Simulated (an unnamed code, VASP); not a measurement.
# SnSeS in two plane-wave programs, part 2 of 2

Aim: how closely do two programs agree when they are given the same cell, functional and k mesh? The cell is taken from a series of runs on this material, whose earlier steps may have relaxed, scaled, displaced or heated it; both programs get it as it stands.

VASP 6.6.1 and the unnamed code.

So far: The structure; VASP: G0W0 gap, HSE06.

**3. The unnamed code: G0W0 gap, HSE06**

Level of this step: the unnamed code beside VASP: G0W0 on Kohn-Sham DFT, plane waves, HSE06 (unnamed code).

The unnamed code runs on its PAW soft_1 files.

The same cell, functional and mesh now go to the unnamed code, which takes its cutoff from its data sets.

input.yaml

```yaml
crystal:
  lattice:
    - [3.6477638451, 0.0, 0.0]
    - [-1.8238819226, 3.1590561569, 0.0]
    - [0.0, 0.0, 29.8]
  atoms:
    - { symbol: Sn, position: [0.3333333333, 0.6666666667, 0.5026035403] }
    - { symbol: S, position: [0.6666666667, 0.3333333333, 0.5555371731] }
    - { symbol: Se, position: [0.6666666667, 0.3333333333, 0.4444628269] }
  periodic: [true, true, false]
kpoints:
  mp_grid: { grid: [3, 3, 1] }
hamiltonian:
  xc: hse06
  pseudopotentials: { kind: paw, paw: { folder: soft_1 } }
scf:
  occupations: { method: fixed }
gw:
  n_empty_bands: 389
  ecut_chi: 63
  qp_bands: [v2, c2]
  qp_kpoints: band_edges
  screening: { model: contour_deformation }
```

The run is started by

```
$ dft run input.yaml --threads 8 --pin off --max-ram 17510MiB --backend cpu --events-out ev --progress --plain --runs-dir out
```

Numbers of over 12 decimals in the logs are rounded to 6 here.

Output:

```text
exact exchange: scf.exx.singularity resolves to wigner_seitz, which cuts the screened interaction at the faces of the exchange supercell's Wigner-Seitz cell, so that each pair interacts once, at the shortest of its separations (the periodic images that this leaves out come, for a point-like exchange hole, to about 0.003 eV on a filled level). The cut falls within the interaction's reach, and what an exchange supercel [...]
Engine: dft, x86_64-unknown-linux-gnu
Pseudopotentials: kind: paw
Pseudopotential: Sn, paw, valence charge 14, recommended cutoff 420 eV (normal), soft_1/Sn.paw
Pseudopotential: S, paw, valence charge 6, recommended cutoff 420 eV (normal), soft_1/S.paw
Pseudopotential: Se, paw, valence charge 16, recommended cutoff 420 eV (normal), soft_1/Se.paw
Functional definition: HSE06
  parameter a = 0.25
  parameter omega = 0.11/bohr
  exchange = pbe_x - a*pbe_x_sr(omega) + a*exact_x_sr(omega)
  correlation = pbe_c
davidson cushion auto → on  (no smearing: the cushion is to keep the highest requested band from converging to the state above it; pin scf.eigensolver.cushion to override)
Crystal: 3 atoms, lattice volume = 343.400 Å³
Basis set: ecut = 420 eV, 6615 PW (Γ)
Bands: 22, of which v1, the nominal top of the filled ones, is band 18 counted from 1 (17 counted from 0)
Symmetry: 6 space group operations
Space group: P3m1 (ITA 156), of the structure as read, at distance tolerance 7.0e-5 Å
k-points: 3 of 9 (time reversal used)
Non-local potential: Sn, projectors of the file, l = 0: 2, l = 1: 2, l = 2: 2, l = 3: 1
Non-local potential: S, projectors of the file, l = 0: 2, l = 1: 2, l = 2: 1
Non-local potential: Se, projectors of the file, l = 0: 2, l = 1: 2, l = 2: 3, l = 3: 1
PAW form: soft (Blöchl's): semilocal exchange-correlation on the pseudo side does not see the compensation charge
PAW frozen core: Sn, regenerated for the run's functional, and the local potential with it (the file was generated under x = pbe(κ = 0.804, μ = 0.219515), c = pbe(β = 0.066725))
PAW frozen core: S, regenerated for the run's functional, and the local potential with it (the file was generated under x = pbe(κ = 0.804, μ = 0.219515), c = pbe(β = 0.066725))
PAW frozen core: Se, regenerated for the run's functional, and the local potential with it (the file was generated under x = pbe(κ = 0.804, μ = 0.219515), c = pbe(β = 0.066725))
PAW one-centre angular grid: Sn, 590 points (default); XC on 64 Gauss nodes
PAW one-centre angular grid: S, 110 points (default); XC on 64 Gauss nodes
PAW one-centre angular grid: Se, 590 points (default); XC on 64 Gauss nodes
Initial density: superposition of atomic densities (neutral atoms: chi_scale 0, normalization atom)
Initial wavefunctions: pseudopotential atomic-orbital guess
Functional: x = pbe(κ = 0.804, μ = 0.219515), c = pbe(β = 0.066725), warm-up for x = pbe(κ = 0.804, μ = 0.219515) + 0.25 (exact − pbe) at short range (hse, ω = 0.207870 Å⁻¹), c = pbe(β = 0.066725); HSE06 as pw.x's `hse` composes it (authors' and Libxc's form: `xc: wpbeh`)
iter 1 solved again at ethr=6.43e-3 eV; its pass at ethr=1.00e-1 eV (dr2=2.32e0 eV) is discarded
SCF iter   1: F=—  HF=-12395.723820 eV  |F-HF|=—  |Δ(HF+E_count)|=         —  Δρ=1.82e-2  dr2=2.14e0  ethr=6.43e-3  ⟨swp⟩=4.0  Hψ=367  notcnv=0
preconditioner: auto → none  [insulator: Δε(μ)=0.824 eV  Ē_g=15.016 eV  n_scr=16 (ndim 8)  ℏωp=10.2 eV  f_vac=0.758]
SCF iter   2: F=—  HF=-12395.388467 eV  |F-HF|=—  |Δ(HF+E_count)|=   3.35e-1  Δρ=1.07e-2  dr2=1.63e0  ethr=5.93e-3  ⟨swp⟩=4.0  Hψ=187  notcnv=0
SCF iter   3: F=—  HF=-12395.444894 eV  |F-HF|=—  |Δ(HF+E_count)|=   5.64e-2  Δρ=1.05e-2  dr2=4.99e0  ethr=4.53e-3  ⟨swp⟩=4.0  Hψ=173  notcnv=0  defer=3  recentre
SCF iter   4: F=—  HF=-12395.223284 eV  |F-HF|=—  |Δ(HF+E_count)|=   2.22e-1  Δρ=6.77e-3  dr2=8.78e-1  ethr=4.53e-3  ⟨swp⟩=3.7  Hψ=162  notcnv=0  defer=2
SCF iter   5: F=—  HF=-12395.154374 eV  |F-HF|=—  |Δ(HF+E_count)|=   6.89e-2  Δρ=3.36e-3  dr2=1.18e-1  ethr=2.44e-3  ⟨swp⟩=2.7  Hψ=149  notcnv=0
iter 6 solved again at ethr=4.43e-6 eV; its pass at ethr=3.29e-4 eV (dr2=1.60e-3 eV) is discarded
SCF iter   6: F=—  HF=-12395.145815 eV  |F-HF|=—  |Δ(HF+E_count)|=   8.56e-3  Δρ=7.87e-4  dr2=1.63e-3  ethr=4.43e-6  ⟨swp⟩=5.3  Hψ=361  notcnv=0  defer=3
SCF iter   7: F=—  HF=-12395.145757 eV  |F-HF|=—  |Δ(HF+E_count)|=   5.76e-5  Δρ=2.46e-4  dr2=6.32e-4  ethr=4.43e-6  ⟨swp⟩=3.3  Hψ=159  notcnv=0
SCF iter   8: F=—  HF=-12395.145687 eV  |F-HF|=—  |Δ(HF+E_count)|=   6.99e-5  Δρ=6.95e-5  dr2=4.57e-5  ethr=1.76e-6  ⟨swp⟩=3.3  Hψ=161  notcnv=0
[...]
SCF 1 stopped early in 9 iterations: F = -12395.145684 eV  dr2 = 2.69e-6
  greatest PAW one-centre occupation: 1.000 electrons in one spin orbital (limit 2), on the Se atom at site 2 (counted from 0), in its partial waves of l = 2
Initial density: handed on by an earlier stage of this run
Initial wavefunctions: those handed on with the density
Functional: x = pbe(κ = 0.804, μ = 0.219515) + 0.25 (exact − pbe) at short range (hse, ω = 0.207870 Å⁻¹), c = pbe(β = 0.066725); HSE06 as pw.x's `hse` composes it (authors' and Libxc's form: `xc: wpbeh`)
Exchange kernel: α = 0.2500, screened, ω = 0.2079 Å⁻¹, Wigner–Seitz truncation, v(0) = 960.9472 eV·Å³, q-mesh 3×3×1, nearest image of the exchange supercell L = 10.94 Å, pair-density grid 18×18×125, without the augmentation charges, whose exchange is taken in its separable form by FFT convolution over the k-point mesh (sized by the pseudopotential files, 24×24×200 at the most)
Frozen-core exchange: fock
[...]
preconditioner: auto → none  [insulator: Δε(μ)=1.396 eV  Ē_g=10.373 eV  n_scr=16 (ndim 8)  ℏωp=8.0 eV  f_vac=0.764]
[...]
SCF iter   3: F=—  HF=-12401.247189 eV  |F-HF|=—  |Δ(HF+E_count)|=   1.00e-2  Δρ=4.95e-4  dr2=1.65e-3  ethr=7.47e-8  ⟨swp⟩=7.0  Hψ=318  notcnv=0  defer=2
SCF iter   4: F=—  HF=-12401.246943 eV  |F-HF|=—  |Δ(HF+E_count)|=   2.46e-4  Δρ=1.55e-4  dr2=5.83e-4  ethr=7.47e-8  ⟨swp⟩=5.0  Hψ=247  notcnv=0
SCF iter   5: F=—  HF=-12401.246876 eV  |F-HF|=—  |Δ(HF+E_count)|=   6.63e-5  Δρ=4.43e-5  dr2=7.84e-5  ethr=7.47e-8  ⟨swp⟩=5.0  Hψ=216  notcnv=0
SCF iter   6: F=—  HF=-12401.247080 eV  |F-HF|=—  |Δ(HF+E_count)|=   2.03e-4  Δρ=4.90e-5  dr2=1.75e-5  ethr=7.47e-8  ⟨swp⟩=5.0  Hψ=230  notcnv=0
SCF iter   7: F=-12401.247076 eV  HF=-12401.247077 eV  |F-HF|=4.53e-7  |Δ(HF+E_count)|=   3.09e-6  Δρ=1.01e-5  dr2=2.36e-6  ethr=4.36e-8  ⟨swp⟩=4.0  Hψ=169  notcnv=0
SCF 2 stopped early in 7 iterations: F = -12401.247076 eV  dr2 = 2.36e-6
hybrid outer 1: dexx = +1.189e-2 eV, tail = 8.94e-5 eV
Exchange kernel: α = 0.2500, screened, ω = 0.2079 Å⁻¹, Wigner–Seitz truncation, v(0) = 960.9472 eV·Å³, q-mesh 3×3×1, nearest image of the exchange supercell L = 10.94 Å, pair-density grid 18×18×125, without the augmentation charges, whose exchange is taken in its separable form by FFT convolution over the k-point mesh (sized by the pseudopotential files, 24×24×200 at the most)
Frozen-core exchange: fock
SCF iter   1: F=—  HF=-12401.246960 eV  |F-HF|=—  |Δ(HF+E_count)|=         —  Δρ=2.14e-5  dr2=7.27e-6  ethr=1.24e-6  ⟨swp⟩=3.0  Hψ=151  notcnv=0
preconditioner: auto → none  [insulator: Δε(μ)=1.385 eV  Ē_g=10.363 eV  n_scr=16 (ndim 8)  ℏωp=8.0 eV  f_vac=0.764]
iter 2 solved again at ethr=8.18e-10 eV; its pass at ethr=1.46e-8 eV (dr2=2.95e-7 eV) is discarded
SCF iter   2: F=—  HF=-12401.246961 eV  |F-HF|=—  |Δ(HF+E_count)|=   9.69e-7  Δρ=1.21e-5  dr2=4.20e-7  ethr=8.18e-10  ⟨swp⟩=3.0  Hψ=379  notcnv=0
SCF iter   3: F=—  HF=-12401.246962 eV  |F-HF|=—  |Δ(HF+E_count)|=   5.39e-7  Δρ=5.07e-6  dr2=3.27e-7  ethr=8.18e-10  ⟨swp⟩=4.7  Hψ=221  notcnv=0
SCF iter   4: F=-12401.246962 eV  HF=-12401.246962 eV  |F-HF|=1.91e-8  |Δ(HF+E_count)|=   4.77e-8  Δρ=1.80e-6  dr2=2.12e-8  ethr=8.18e-10  ⟨swp⟩=4.0  Hψ=173  notcnv=0
SCF 3 converged in 4 iterations: F = -12401.246962 eV  dr2 = 2.12e-8
hybrid outer 2: dexx = +6.441e-7 eV, tail = 7.84e-8 eV, Δε = 2.15e-3 eV (about 1.28e-4 eV left of the loop's levels)
NSCF: frozen V_eff on 3 k-points
Exchange-term sweep: 0 of 3 (spin, k) points
Exchange-term sweep: 1 of 3 (spin, k) points
Exchange-term sweep: 2 of 3 (spin, k) points
Exchange-term sweep: 3 of 3 (spin, k) points
G₀W₀ screening: q 1/3
[... further progress lines ...]
NSCF: frozen V_eff on 1 k-points
hybrid SCF converged: 2 outer / 11 inner (+9 warm-up), last move |dexx| = 6.44e-7 eV, tail = 7.84e-8 eV
Stability not checked: this state was not tested for a lower state beside it, because the functional holds exact exchange (a hybrid, or Hartree-Fock), whose exchange loop this test does not read (fock_operator; see scf.lower_state_search)
Free energy (F): -12401.246962 eV
Frozen-core exchange: fock
Harris-Foulkes:  -12401.246962 eV  (|F-HF|=1.91e-8)
Internal energy: -12401.246962 eV  (E = F + TS)
E sigma→0 (E₀):  -12401.246962 eV
Fermi energy:    -6.167114 eV
--- Per-component energies (eV) ---
  E_band       = -1066.402916
  E_kinetic    = 384.265277
  E_local      = -64268.468798  (includes V_loc(G=0)·N_el)
  E_nonlocal   = -179.293471
  E_hartree    = 31928.048870
  E_xc         = -240.483249
  E_vxc        = -202.759268  (∫ρ·V_xc dr)
  E_exx        = -115.936831  (= α·E_x^exact, valence–valence)
  E_paw        = -7056.949093  (= ΣΔE_a)
  E_vpaw       = -424.386536  (= ΣTr[D̂ρ^β])
  E_aug_tail   = -0.000075  (compensation charges beyond the density's cutoff)
  E_ewald      = 27148.475852
  E_core_change = -0.905444  (= ΣΔE_core)
  E_smearing   = -0.000000  (= −TS)
  E_closure    = -0.000000  (closes the sum)
  Σ components = -12401.246962   (vs F -12401.246962, Δ=-5.46e-12)
--- Band table (eV) ---
  k-point 0: bands = [... 14 lower, -7.5659, -7.5659, -6.1671, -6.1671, -4.7831, -1.3206]
  k-point 1: bands = [... 14 lower, -10.0968, -8.7896, -7.3233, -6.9099, -4.6783, -2.7337]
  k-point 2: bands = [... 14 lower, -10.5502, -10.1616, -8.9809, -6.7779, -4.4064, -3.0444]
  the weakly bound empty levels are not read free of the cell's end (exact_exchange)
  guard bands above this table: 2 of the run's 22 bands. The solve was not asked for them (output.publish_guard_bands: true or output.eigenvalues: true publishes all)
--- G₀W₀: contour deformation, 7 samples at zero and on the imaginary axis and 1 off it, 9 q-points, 389 empty bands' worth ---
  eigenvalues of the whole cell's RPA ε∞ on this k-mesh (on a slab, of 1 + 4πα/V) = 1.1678, 4.0416, 4.0416; static W/v taken at q = 0 is 0.451544
  gw.qp_kpoints: band_edges: 3 of 3 stored k-points solved, in 1 pass; an edge of the gap read off the rows below is read off those points alone
    ik  band        ε_KS         Σx   Σc(E_QP)       V_xc       Z   E_QP_lin       E_QP  E_QP is
     0    17     -6.1671   -18.0311     1.9283   -16.1973  0.7224    -6.0729    -6.0726  root
     0    18     -6.1671   -18.0311     1.9283   -16.1973  0.7224    -6.0729    -6.0726  root
     0    19     -4.7831   -10.2818    -3.3013   -13.9224  0.7473    -4.4391    -4.4438  root
     0    20     -1.3206    -6.5904    -3.7269   -10.5073  0.7674    -1.1294    -1.1306  root
     1    17     -7.3233   -16.9973     2.0813   -14.9738  0.7176    -7.2656    -7.2654  root
     1    18     -6.9099   -17.7656     2.0153   -15.8464  0.7139    -6.8142    -6.8138  root
     1    19     -4.6783   -10.4905    -3.2227   -14.0871  0.7433    -4.2985    -4.3043  root
     1    20     -2.7337    -7.6711    -3.7436   -11.5832  0.7509    -2.5641    -2.5652  root
     2    17     -8.9809   -16.5392     2.2979   -14.3383  0.7305    -8.8842    -8.8840  root
     2    18     -6.7779   -17.5590     1.9951   -15.6297  0.7228    -6.7122    -6.7120  root
     2    19     -4.4064   -10.8613    -3.0845   -14.3342  0.7399    -4.0116    -4.0180  root
     2    20     -3.0444    -7.7934    -3.5541   -11.5217  0.7424    -2.8689    -2.8701  root
```

Run time: 77 s. Hardware: 8 threads of AMD EPYC 7B13 (Zen 3), shared host; peak memory 2.2 GiB.

The column dr2 measures how far the density is from self-consistency, as an energy; F and HF (Harris–Foulkes) agree once it is small.

**4. Comparison**

Known differences besides the potentials themselves: exact exchange at q = 0 is treated differently, which shows on coarse meshes; VASP keeps PBE cores, the unnamed code makes them for the functional; fixed occupations in the unnamed code, narrow Gaussian smearing in VASP; the unnamed code cuts the interaction across the vacuum, VASP repeats the sheet without a dipole correction; the data sets hold 36 valence electrons in the unnamed code (on its PAW soft_1 files) and 26 in VASP; the cutoff is 420 eV in the unnamed code and 300 eV in VASP; the unnamed code integrates over frequency by contour deformation, VASP on a grid of NOMEGA points; the unnamed code's G0W0 levels solve the quasiparticle equation, VASP's are linearised. Total energies have different zeros and are not compared.

The two programs side by side:

| quantity | unnamed code | VASP | difference |
| --- | --- | --- | --- |
| G0W0 gap on the mesh (eV) | 1.63 | 2.30 | -0.67 |
| Kohn-Sham gap under it (eV) | 1.38 | 1.41 | -0.02 |

Where the cell holds vacuum, a pressure given here is an average over it and none of the material.

**5. What came out**

* difference in G0W0 gap on the mesh (G0W0 gap, HSE06): -0.67 eV

In words: The difference in G0W0 gap on the mesh is -0.67 eV (G0W0 gap, HSE06). The data sets hold unlike numbers of valence electrons (36 in the unnamed code and 26 in VASP), so part of the differences may come from the potentials. What causes the difference of the G0W0 gap, HSE06 pair stays open here. Such differences can come from data sets, numerical settings and the points named under the comparisons, not from the functional's error against experiment.

**Rerun on a finer frequency grid**

The input and log of the run discussed here aren't shown above.

One setting of VASP's G0W0 run needs a second look, although the log doesn't warn of it: the frequency grid. With NOMEGA = 64 and the range left to VASP, the grid reaches 113 eV, and near 10 eV its points lie 0.51 eV apart. A coarse grid also brings a wide broadening, because the default CSHIFT goes as OMEGAMAX/NOMEGA, and that shifts the quasiparticle levels.

The rerun takes more frequencies, sets the end of the grid's dense part (OMEGAMAX), and fixes CSHIFT so that grid and broadening can be tested one at a time. After a fresh ground state and empty bands, the GW step runs with these changes:

```diff
-NOMEGA = 64
+NOMEGA = 384
+MAXMEM = 1400
+OMEGAMAX = 30
+CSHIFT = 0.2
```

MAXMEM only caps each rank's memory. Started by `mpirun -np 12 vasp_std`, it gives these band edges in OUTCAR:

```text
 k-point   1 :       0.0000    0.0000    0.0000
  band No.  KS-energies  QP-energies   sigma(KS)   V_xc(KS)     V^pw_x(r,r')   Z            occupation Imag(sigma)
    ...
     13      -4.0935      -4.2330     -13.3343     -13.1677     -15.0168       0.8377       2.0000      -0.0044
     14      -2.6875      -1.9871     -10.1811     -10.9993      -7.3165       0.8559       0.0000      -0.0280
```

All runs of the test:

| run | NOMEGA | OMEGAMAX (eV) | CSHIFT (eV) | spacing near 10 eV (eV) | gap (eV) |
| --- | --- | --- | --- | --- | --- |
| first run | 64 | default | default | 0.51 | 2.297 |
| the same again | 64 | default | default | 0.51 | 2.297 |
| test | 192 | 30 | 0.4 | 0.28 | 2.305 |
| test | 192 | 30 | 0.2 | 0.28 | 2.237 |
| rerun | 384 | 30 | 0.2 | 0.14 | 2.246 |
| test | 384 | 30 | 0.1 | 0.14 | 2.221 |

Doubling the grid from 192 to 384 points moves the gap by 9 meV. Halving the broadening from 0.4 to 0.2 eV moves it by 68 meV, and halving it again by 25 meV. The rerun is thus converged in the frequency integration to about 0.06 eV. The first run was on 8 MPI ranks of Intel Xeon Platinum 8488C (Sapphire Rapids), shared host. The new runs used another build of VASP 6.6.1, on 12 MPI ranks of AMD EPYC (Zen 4) in a virtual machine, shared host.

The quasiparticle gap on this mesh is 2.25 eV, not 2.30 eV: the first grid put it 0.05 eV (2 %) too high. The GW correction to the starting gap is +0.84 eV in place of +0.89 eV. Any other number that rests on VASP's first quasiparticle levels is still that of the coarse grid. The reruns keep the bands, response cutoff and k mesh of the first, so they say nothing about convergence in those.

Beside the unnamed code, whose run is unchanged:

| quantity (eV) | unnamed code | VASP, first | VASP, rerun | difference, first | difference, rerun |
| --- | --- | --- | --- | --- | --- |
| G0W0 gap | 1.63 | 2.30 | 2.25 | -0.67 | -0.62 |

The two programs' G0W0 gaps were 0.67 eV apart, and now are 0.62 eV apart. Part of the first difference came from VASP's frequency grid.

[Lines on the potential files, build, host, timing and source positions are cut from VASP's logs without a mark.]

[Logs are printed without paths, hosts, clocks, repeated set-up lines and the standing remarks that a program may print on its own settings, such as how far it seeks lower states.]

[Hosts, paths, dates, database ids (printed as entryN), source tags and the programs' standing remarks are cut or masked in the printed files.]

[VASP runs that did not converge can be left out without a line of their own.]
